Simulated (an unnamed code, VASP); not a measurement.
# Cross-check of AgCl between VASP and the unnamed code, part 2 of 2

Wanted: the spread between two codes on one cell, functional and k mesh. The cell is taken from a series of runs on this material, whose earlier steps may have relaxed, scaled, displaced or heated it; both programs get it as it stands.

VASP 6.6.1 and the unnamed code.

So far: The structure; the unnamed code: dielectric response, r2SCAN.

### 3. VASP: dielectric response, r2SCAN

Level of this step: r2SCAN; plane waves and PAW (Ag, Cl) (VASP).

The same cell, functional and mesh now go to VASP, with its own data sets.

Lines of VASP's logs that name or quote its potential files are left out.

Contents of INCAR:

```
SYSTEM = AgCl
PREC = Accurate
ENCUT = 440
EDIFF = 1E-08
NELM = 120
ISMEAR = 0
SIGMA = 0.01
LREAL = .FALSE.
ALGO = Normal
METAGGA = R2SCAN
LASPH = .TRUE.
NBANDS = 15
LORBIT = 11
LWAVE = .FALSE.
LCHARG = .FALSE.
ISIF = 2
LCALCEPS = .TRUE.
LPEAD = .TRUE.
GGA_COMPAT = .FALSE.
EFERMI = MIDGAP
LMIXTAU = .TRUE.
KPAR = 2
```

Contents of POSCAR:

```
AgCl
1.0
    0.0000000000      2.7726629968      2.7726629968
    2.7726629968      0.0000000000      2.7726629968
    2.7726629968      2.7726629968      0.0000000000
Ag Cl
1 1
Direct
    0.0000000000      0.0000000000      0.0000000000
    0.5000000000      0.5000000000      0.5000000000
```

Contents of KPOINTS:

```
Automatic mesh
0
Gamma
7 7 7
0 0 0
```

PAW data sets: Ag and Cl (PBE family, release 64).

Run with:

```console
$ mpirun -np 2 vasp_std
```

Numbers of over 12 decimals in the logs are rounded to 6 here.

Output:

```text
[banner, memory and clock lines left out]
running    2 mpi-ranks, on    1 nodes
 distrk:  each k-point on    1 cores,    2 groups
 distr:  one band on    1 cores,    1 groups

 POSCAR found type information on POSCAR AgCl
 POSCAR found :  2 types and       2 ions
|                                                                             |
|               ----> ADVICE to this user running VASP <----                  |
|                                                                             |
|     You enforced a specific xc type in the INCAR file but a different       |
|     [... a line on the potential file left out ...]
|     I HOPE YOU KNOW WHAT YOU ARE DOING!                                     |
|                                                                             |

 LDA part: xc-table for (None), standard interpolation
 POSCAR, INCAR and KPOINTS ok, starting setup
 FFT: planning ... GRIDC
 FFT: planning ... GRID_SOFT
 FFT: planning ... GRID
 WAVECAR not read
 entering main loop
       N       E                     dE             d eps       ncg     rms          rms(c)
DAV:   1     0.690196302484E+02    0.69020E+02   -0.79361E+03   608   0.959E+02
DAV:   2    -0.299554925894E+02   -0.98975E+02   -0.92196E+02   747   0.225E+02
DAV:   3    -0.336800344358E+02   -0.37245E+01   -0.37129E+01   719   0.460E+01
DAV:   4    -0.337100469483E+02   -0.30013E-01   -0.30009E-01   789   0.444E+00
DAV:   5    -0.337104974129E+02   -0.45046E-03   -0.45046E-03   705   0.532E-01    0.649E+00
DAV:   6    -0.285841073697E+02    0.51264E+01   -0.40681E+00   621   0.222E+01    0.659E+00
DAV:   7    -0.286537104573E+02   -0.69603E-01   -0.21984E-01   670   0.546E+00    0.396E+00
DAV:   8    -0.285896773592E+02    0.64033E-01   -0.20368E-01   642   0.446E+00    0.113E+00
DAV:   9    -0.286348186187E+02   -0.45141E-01   -0.45188E-02   628   0.209E+00    0.436E-01
DAV:  10    -0.286404961042E+02   -0.56775E-02   -0.57516E-03   670   0.914E-01    0.217E-01
DAV:  11    -0.286411093236E+02   -0.61322E-03   -0.47639E-03   649   0.556E-01    0.111E-01
DAV:  12    -0.286415682280E+02   -0.45890E-03   -0.12335E-03   670   0.308E-01    0.584E-02
DAV:  13    -0.286417232647E+02   -0.15504E-03   -0.44019E-04   684   0.269E-01    0.522E-02
DAV:  14    -0.286418300676E+02   -0.10680E-03   -0.44931E-05   740   0.757E-02    0.273E-02
DAV:  15    -0.286418277191E+02    0.23485E-05   -0.31309E-05   712   0.608E-02    0.293E-03
DAV:  16    -0.286418285277E+02   -0.80857E-06   -0.13448E-06   670   0.124E-02    0.161E-03
DAV:  17    -0.286418285489E+02   -0.21160E-07   -0.20491E-08   820   0.140E-03    0.168E-03
DAV:  18    -0.286418283013E+02    0.24752E-06   -0.12226E-07   649   0.403E-03    0.967E-04
DAV:  19    -0.286418284559E+02   -0.15456E-06   -0.10900E-07   642   0.316E-03    0.715E-04
DAV:  20    -0.286418284573E+02   -0.14202E-08   -0.49497E-09   412   0.827E-04
|                                                                             |
|           W    W    AA    RRRRR   N    N  II  N    N   GGGG   !!!           |
|           W    W   A  A   R    R  NN   N  II  NN   N  G    G  !!!           |
|           W    W  A    A  R    R  N N  N  II  N N  N  G       !!!           |
|           W WW W  AAAAAA  RRRRR   N  N N  II  N  N N  G  GGG   !            |
|           WW  WW  A    A  R   R   N   NN  II  N   NN  G    G                |
|           W    W  A    A  R    R  N    N  II  N    N   GGGG   !!!           |
|                                                                             |
|     One or more components of EFIELD_PEAD are too large for comfort. In     |
|     all probability, you are too near to the onset of Zener tunneling.      |
|                                                                             |
|          e |E dot A_1| =  0.00000 > 1/10, E_g/N_1 =  0.02139                |
|          e |E dot A_2| =  0.02773 > 1/10, E_g/N_2 =  0.02139                |
|          e |E dot A_3| =  0.02773 > 1/10, E_g/N_3 =  0.02139                |
|                                                                             |
|     Possible SOLUTIONS:                                                     |
|      ) Choose a smaller electric field.                                     |
|      ) Use a less dense grid of k-points.                                   |
|                                                                             |

       N       E                     dE             d eps       ncg     rms          rms(c)
SDA:   1    -0.286418284455E+02   -0.28642E+02   -0.23276E-10  1500   0.582E-10   0.000E+00
DMP:   2    -0.286418284808E+02   -0.35263E-07   -0.17349E-08  1500   0.429E-08   0.128E-09
[...]
|          e |E dot A_1| =  0.02773 > 1/10, E_g/N_1 =  0.02139                |
|          e |E dot A_2| =  0.00000 > 1/10, E_g/N_2 =  0.02139                |
|          e |E dot A_3| =  0.02773 > 1/10, E_g/N_3 =  0.02139                |
|                                                                             |
|     Possible SOLUTIONS:                                                     |
|      ) Choose a smaller electric field.                                     |
|      ) Use a less dense grid of k-points.                                   |
|                                                                             |

[...]
dp_tot=(  0.775E-06  0.830E-02  0.827E-06 )  diag[e(oo)]=(    ---    4.52288    ---   )
DMP:  10    -0.286418696148E+02   -0.53200E-07   -0.51770E-07  1500   0.117E-06   0.243E-07
 p_tot=( -0.194E+02 -0.194E+02 -0.194E+02 )
dp_tot=(  0.773E-06  0.832E-02  0.823E-06 )  diag[e(oo)]=(    ---    4.53166    ---   )
DMP:  11    -0.286418696457E+02   -0.30855E-07   -0.32170E-07  1500   0.677E-07   0.244E-07
 p_tot=( -0.194E+02 -0.194E+02 -0.194E+02 )
dp_tot=(  0.768E-06  0.831E-02  0.818E-06 )  diag[e(oo)]=(    ---    4.52596    ---   )
DMP:  12    -0.286418696660E+02   -0.20278E-07   -0.17574E-07  1500   0.331E-07   0.209E-07
 p_tot=( -0.194E+02 -0.194E+02 -0.194E+02 )
dp_tot=(  0.762E-06  0.828E-02  0.812E-06 )  diag[e(oo)]=(    ---    4.51328    ---   )
DMP:  13    -0.286418696766E+02   -0.10607E-07   -0.82262E-08  1500   0.157E-07   0.940E-08
 p_tot=( -0.194E+02 -0.194E+02 -0.194E+02 )
dp_tot=(  0.756E-06  0.825E-02  0.806E-06 )  diag[e(oo)]=(    ---    4.50243    ---   )
DMP:  14    -0.286418696813E+02   -0.47646E-08   -0.39552E-08  1500   0.817E-08   0.330E-08
 final diagonalization full
 p_tot=( -0.194E+02 -0.194E+02 -0.194E+02 )
dp_tot=(  0.753E-06  0.824E-02  0.803E-06 )  diag[e(oo)]=(    ---    4.49695    ---   )
|                                                                             |
|           W    W    AA    RRRRR   N    N  II  N    N   GGGG   !!!           |
|           W    W   A  A   R    R  NN   N  II  NN   N  G    G  !!!           |
|           W    W  A    A  R    R  N N  N  II  N N  N  G       !!!           |
|           W WW W  AAAAAA  RRRRR   N  N N  II  N  N N  G  GGG   !            |
|           WW  WW  A    A  R   R   N   NN  II  N   NN  G    G                |
|           W    W  A    A  R    R  N    N  II  N    N   GGGG   !!!           |
|                                                                             |
|     One or more components of EFIELD_PEAD are too large for comfort. In     |
|     all probability, you are too near to the onset of Zener tunneling.      |
|                                                                             |
|          e |E dot A_1| =  0.02773 > 1/10, E_g/N_1 =  0.02139                |
|          e |E dot A_2| =  0.02773 > 1/10, E_g/N_2 =  0.02139                |
|          e |E dot A_3| =  0.00000 > 1/10, E_g/N_3 =  0.02139                |
|                                                                             |
|     Possible SOLUTIONS:                                                     |
|      ) Choose a smaller electric field.                                     |
|      ) Use a less dense grid of k-points.                                   |
|                                                                             |

       N       E                     dE             d eps       ncg     rms          rms(c)
SDA:   1    -0.286418284649E+02    0.41212E-04   -0.65491E-10  1500   0.164E-09   0.000E+00
DMP:   2    -0.286418284659E+02   -0.10577E-08   -0.12579E-10  1500   0.516E-10  -0.526E-10
 final diagonalization occupied
 p_tot=( -0.194E+02 -0.194E+02 -0.194E+02 )
       N       E                     dE             d eps       ncg     rms          rms(c)
 p_tot=( -0.194E+02 -0.194E+02 -0.194E+02 )
dp_tot=(  0.000E+00  0.000E+00  0.000E+00 )  diag[e(oo)]=(    ---      ---    1.00000 )
SDA:   1    -0.286418284692E+02   -0.42930E-08   -0.31209E-04  1500   0.780E-04   0.000E+00
 p_tot=( -0.194E+02 -0.194E+02 -0.194E+02 )
dp_tot=(  0.244E-06  0.218E-06  0.312E-02 )  diag[e(oo)]=(    ---      ---    2.32477 )
DMP:   2    -0.286418524663E+02   -0.23997E-04   -0.18742E-04  1500   0.251E-04   0.420E-04
 p_tot=( -0.194E+02 -0.194E+02 -0.194E+02 )
dp_tot=(  0.456E-06  0.403E-06  0.642E-02 )  diag[e(oo)]=(    ---      ---    3.72550 )
DMP:   3    -0.286418639587E+02   -0.11492E-04   -0.49350E-05  1500   0.683E-05   0.106E-04
 p_tot=( -0.194E+02 -0.194E+02 -0.194E+02 )
dp_tot=(  0.609E-06  0.543E-06  0.839E-02 )  diag[e(oo)]=(    ---      ---    4.56055 )
DMP:   4    -0.286418663880E+02   -0.24293E-05   -0.24827E-05  1500   0.631E-05  -0.193E-06
 p_tot=( -0.194E+02 -0.194E+02 -0.194E+02 )
dp_tot=(  0.723E-06  0.655E-06  0.896E-02 )  diag[e(oo)]=(    ---      ---    4.80427 )
DMP:   5    -0.286418679646E+02   -0.15765E-05   -0.17715E-05  1500   0.356E-05   0.167E-05
 p_tot=( -0.194E+02 -0.194E+02 -0.194E+02 )
dp_tot=(  0.802E-06  0.737E-06  0.878E-02 )  diag[e(oo)]=(    ---      ---    4.72707 )
DMP:   6    -0.286418690310E+02   -0.10664E-05   -0.67855E-06  1500   0.123E-05   0.897E-06
 p_tot=( -0.194E+02 -0.194E+02 -0.194E+02 )
dp_tot=(  0.836E-06  0.775E-06  0.846E-02 )  diag[e(oo)]=(    ---      ---    4.59015 )
DMP:   7    -0.286418693497E+02   -0.31871E-06   -0.25205E-06  1500   0.685E-06  -0.106E-06
 p_tot=( -0.194E+02 -0.194E+02 -0.194E+02 )
dp_tot=(  0.833E-06  0.772E-06  0.828E-02 )  diag[e(oo)]=(    ---      ---    4.51558 )
DMP:   8    -0.286418694664E+02   -0.11677E-06   -0.16934E-06  1500   0.447E-06  -0.459E-07
 p_tot=( -0.194E+02 -0.194E+02 -0.194E+02 )
dp_tot=(  0.812E-06  0.750E-06  0.826E-02 )  diag[e(oo)]=(    ---      ---    4.50689 )
DMP:   9    -0.286418695599E+02   -0.93414E-07   -0.96684E-07  1500   0.218E-06   0.452E-07
 p_tot=( -0.194E+02 -0.194E+02 -0.194E+02 )
dp_tot=(  0.791E-06  0.728E-06  0.830E-02 )  diag[e(oo)]=(    ---      ---    4.52283 )
DMP:  10    -0.286418696130E+02   -0.53142E-07   -0.51768E-07  1500   0.117E-06   0.243E-07
 p_tot=( -0.194E+02 -0.194E+02 -0.194E+02 )
dp_tot=(  0.778E-06  0.714E-06  0.832E-02 )  diag[e(oo)]=(    ---      ---    4.53161 )
DMP:  11    -0.286418696438E+02   -0.30825E-07   -0.32169E-07  1500   0.677E-07   0.244E-07
 p_tot=( -0.194E+02 -0.194E+02 -0.194E+02 )
dp_tot=(  0.770E-06  0.707E-06  0.831E-02 )  diag[e(oo)]=(    ---      ---    4.52591 )
DMP:  12    -0.286418696641E+02   -0.20275E-07   -0.17573E-07  1500   0.331E-07   0.209E-07
 p_tot=( -0.194E+02 -0.194E+02 -0.194E+02 )
dp_tot=(  0.767E-06  0.705E-06  0.828E-02 )  diag[e(oo)]=(    ---      ---    4.51323 )
DMP:  13    -0.286418696747E+02   -0.10630E-07   -0.82260E-08  1500   0.157E-07   0.940E-08
 p_tot=( -0.194E+02 -0.194E+02 -0.194E+02 )
dp_tot=(  0.766E-06  0.704E-06  0.825E-02 )  diag[e(oo)]=(    ---      ---    4.50238 )
DMP:  14    -0.286418696794E+02   -0.46657E-08   -0.39551E-08  1500   0.817E-08   0.330E-08
 final diagonalization full
 p_tot=( -0.194E+02 -0.194E+02 -0.194E+02 )
dp_tot=(  0.765E-06  0.703E-06  0.824E-02 )  diag[e(oo)]=(    ---      ---    4.49690 )
   1 F= -.28641870E+02 E0= -.28641870E+02  d E =0.000000E+00
```

Parts of OUTCAR (step 3):

```text
ion  position               nearest neighbor table
   1  0.000  0.000  0.000-   2 2.77   2 2.77   2 2.77   2 2.77   2 2.77   2 2.77
   2  0.500  0.500  0.500-   1 2.77   1 2.77   1 2.77   1 2.77   1 2.77   1 2.77

  LATTYP: Found a face centered cubic cell.
 ALAT       =     5.5453259936

 Subroutine GETGRP returns: Found 48 space group operations
 (whereof 48 operations were pure point group operations)

The static configuration has the point symmetry O_h .

 Found     20 irreducible k-points:

   k-points           NKPTS =     20   k-points in BZ     NKDIM =     20   number of bands    NBANDS=     15

   dimension x,y,z NGX =    28 NGY =   28 NGZ =   28
   dimension x,y,z NGXF=    56 NGYF=   56 NGZF=   56

   ENCUT  =  440.0 eV  32.34 Ry    5.69 a.u.   6.71  6.71  6.71*2*pi/ulx,y,z

   NELECT =      18.0000    total number of electrons

 k-points in reciprocal lattice and weights: Automatic mesh
   0.00000000  0.00000000  0.00000000       0.003
   0.14285714  0.00000000  0.00000000       0.023
   0.28571429  0.00000000  0.00000000       0.023
   0.42857143  0.00000000  0.00000000       0.023
   0.14285714  0.14285714  0.00000000       0.017
   0.28571429  0.14285714  0.00000000       0.070
   0.42857143  0.14285714  0.00000000       0.070
  -0.42857143  0.14285714  0.00000000       0.070
  -0.28571429  0.14285714  0.00000000       0.070
[...]
-0.42857143  0.42857143  0.14285714       0.070
  -0.28571429  0.42857143  0.14285714       0.070

 average (electrostatic) potential at core
       1 -78.1387       2 -94.8169

            Ionic dipole moment: p[ion]=(   -19.40864   -19.40864   -19.40864 ) |e| Angst

 Total electronic dipole moment: p[elc]=(     0.00000     0.00000     0.00824 ) |e| Angst

 MACROSCOPIC STATIC DIELECTRIC TENSOR (including local field effects)
 ------------------------------------------------------
           4.496964     0.000000    -0.000000
           0.000000     4.496964    -0.000000
          -0.000000     0.000000     4.496964
 ------------------------------------------------------

 PIEZOELECTRIC TENSOR (including local field effects) (C/m^2)
          XX          YY          ZZ          XY          YZ          ZX
  --------------------------------------------------------------------------------
  x     0.00000     0.00000     0.00000     0.00000     0.00000     0.00000
  y     0.00000     0.00000     0.00000     0.00000     0.00000     0.00000
  z     0.00000     0.00000     0.00000     0.00000     0.00000     0.00000

 BORN EFFECTIVE CHARGES (including local field effects) (in |e|, cummulative output)
 ---------------------------------------------------------------------------------
 ion    1
    1     1.39169     0.00000    -0.00000
    2     0.00000     1.39169     0.00000
    3    -0.00000     0.00000     1.39169
 ion    2
    1    -1.39169     0.00000     0.00000
    2     0.00000    -1.39169    -0.00000
    3     0.00000    -0.00000    -1.39169

  Total       -0.0340734     -0.0340734     -0.0340734      0.0000000      0.0000000     -0.0000000
  in kB       -1.2805740     -1.2805740     -1.2805740      0.0000000      0.0000000     -0.0000000
  external PRESSURE =      -1.2805740 kB  Pullay stress =       0.0000000 kB

  energy-cutoff  :      440.00
  volume of cell :       42.63
      direct lattice vectors                 reciprocal lattice vectors
     0.000000000  2.772662997  2.772662997    -0.180332049  0.180332049  0.180332049
     2.772662997  0.000000000  2.772662997     0.180332049 -0.180332049  0.180332049
     2.772662997  2.772662997  0.000000000     0.180332049  0.180332049 -0.180332049

 POSITION                                       TOTAL-FORCE (eV/Angst)
 -----------------------------------------------------------------------------------
      0.00000      0.00000      0.00000         0.000000     -0.000000      0.000000
      2.77266      2.77266      2.77266        -0.000000      0.000000     -0.000000
 -----------------------------------------------------------------------------------
    total drift:                                0.000000      0.000000      0.000000
```

The log warns that the applied field is near the limit of Zener tunnelling for this mesh, so the response is less certain.

### 4. Side by side

Known differences besides the potentials themselves: VASP keeps PBE cores, the unnamed code makes them for the functional; fixed occupations in the unnamed code, narrow Gaussian smearing in VASP; VASP's response is taken on the typed mesh, the unnamed code refines its own for the field response alone; the data sets hold 26 valence electrons in the unnamed code (on its PAW soft_1 files) and 18 in VASP; the cutoff is 500 eV in the unnamed code and 440 eV in VASP; VASP takes ε∞ from a finite field, the unnamed code from linear response. Total energies have different zeros and are not compared.

Both answers:

| quantity | unnamed code | VASP | difference |
| --- | --- | --- | --- |
| ε∞ xx | 4.52 | 4.50 | +0.60 % |
| ε∞ yy | 4.52 | 4.50 | +0.60 % |
| ε∞ zz | 4.52 | 4.50 | +0.60 % |

### 5. Outcome

| Item | Value |
| --- | --- |
| difference in ε∞ xx (dielectric response, r2SCAN) | 0.60 % |

What this shows: The difference in ε∞ xx is 0.60 % (dielectric response, r2SCAN), within the 5 % picked in this series as the mark of a large difference. The data sets hold unlike numbers of valence electrons (26 in the unnamed code and 18 in VASP), so part of the differences comes from the potentials. Such differences can come from data sets, numerical settings and the points named under the comparisons, not from the functional's error against experiment.

### Rerun: the field's strength, and how tightly its response was converged

The log of VASP's dielectric run in step 3 has this warning:

```text
 -----------------------------------------------------------------------------
|                                                                             |
|           W    W    AA    RRRRR   N    N  II  N    N   GGGG   !!!           |
|           W    W   A  A   R    R  NN   N  II  NN   N  G    G  !!!           |
|           W    W  A    A  R    R  N N  N  II  N N  N  G       !!!           |
|           W WW W  AAAAAA  RRRRR   N  N N  II  N  N N  G  GGG   !            |
|           WW  WW  A    A  R   R   N   NN  II  N   NN  G    G                |
|           W    W  A    A  R    R  N    N  II  N    N   GGGG   !!!           |
|                                                                             |
|     One or more components of EFIELD_PEAD are too large for comfort. In     |
|     all probability, you are too near to the onset of Zener tunneling.      |
|                                                                             |
|          e |E dot A_1| =  0.00000 > 1/10, E_g/N_1 =  0.02139                |
|          e |E dot A_2| =  0.02773 > 1/10, E_g/N_2 =  0.02139                |
|          e |E dot A_3| =  0.02773 > 1/10, E_g/N_3 =  0.02139                |
|                                                                             |
|     Possible SOLUTIONS:                                                     |
|      ) Choose a smaller electric field.                                     |
|      ) Use a less dense grid of k-points.                                   |
|                                                                             |
 -----------------------------------------------------------------------------
```

A finite field only has a stable state while its potential drop over the cells that the k mesh samples stays well below the gap. This field is past VASP's margin for that.

The rerun applies a weaker field. A weak field changes the energy so little that EDIFF has to be far tighter too. Changes to INCAR:

```diff
-EDIFF = 1E-08
+EDIFF = 1E-11
-NELM = 120
+NELM = 500
+EFIELD_PEAD = 0.002 0.002 0.002
```

VASP rounds the bands to 16 for these ranks. The runs of the test:

| run | field (eV/Å) | ε∞ xx | Born charge xx of the first Ag (e) | Born charge xx of the first Cl (e) |
| --- | --- | --- | --- | --- |
| first run | 0.01 | 4.497 | 1.392 | -1.392 |
| tighter thresholds | 0.01 | 4.499 | 1.402 | -1.402 |
| test | 0.004 | 4.499 | 1.403 | -1.403 |
| rerun | 0.002 | 4.498 | 1.402 | -1.402 |

The last two rows agree within 0.001 in ε∞ and 0.001 e, so these results are converged in this setting to about that. The warning on the field is gone from the rerun's log. The first run was on 2 MPI ranks of AMD EPYC 9R45 (Zen 5), shared host. The new runs used another build of VASP 6.6.1, on 4 MPI ranks of AMD EPYC (Zen 3) in a virtual machine, shared host.

The Born charge xx of the first Ag goes from 1.392 to 1.402 e (+0.7 %) and the Born charge xx of the first Cl goes from -1.392 to -1.402 e (+0.7 %). The second row already has most of that change, so it comes mainly from how the first run was converged. The other numbers above are still those of the first settings.

Beside the unnamed code, whose run is unchanged (differences are the unnamed code less VASP):

| quantity | unnamed code | VASP, first | VASP, rerun | difference, first | difference, rerun |
| --- | --- | --- | --- | --- | --- |
| ε∞ xx | 4.524 | 4.497 | 4.498 | +0.027 | +0.026 |

[Lines on the potential files, build, host, timing and source positions are cut from VASP's logs without a mark.]

[Logs are printed without paths, hosts, clocks, repeated set-up lines and the standing remarks that a program may print on its own settings, such as how far it seeks lower states.]

[Hosts, paths, dates, database ids (printed as entryN), source tags and the programs' standing remarks are cut or masked in the printed files.]
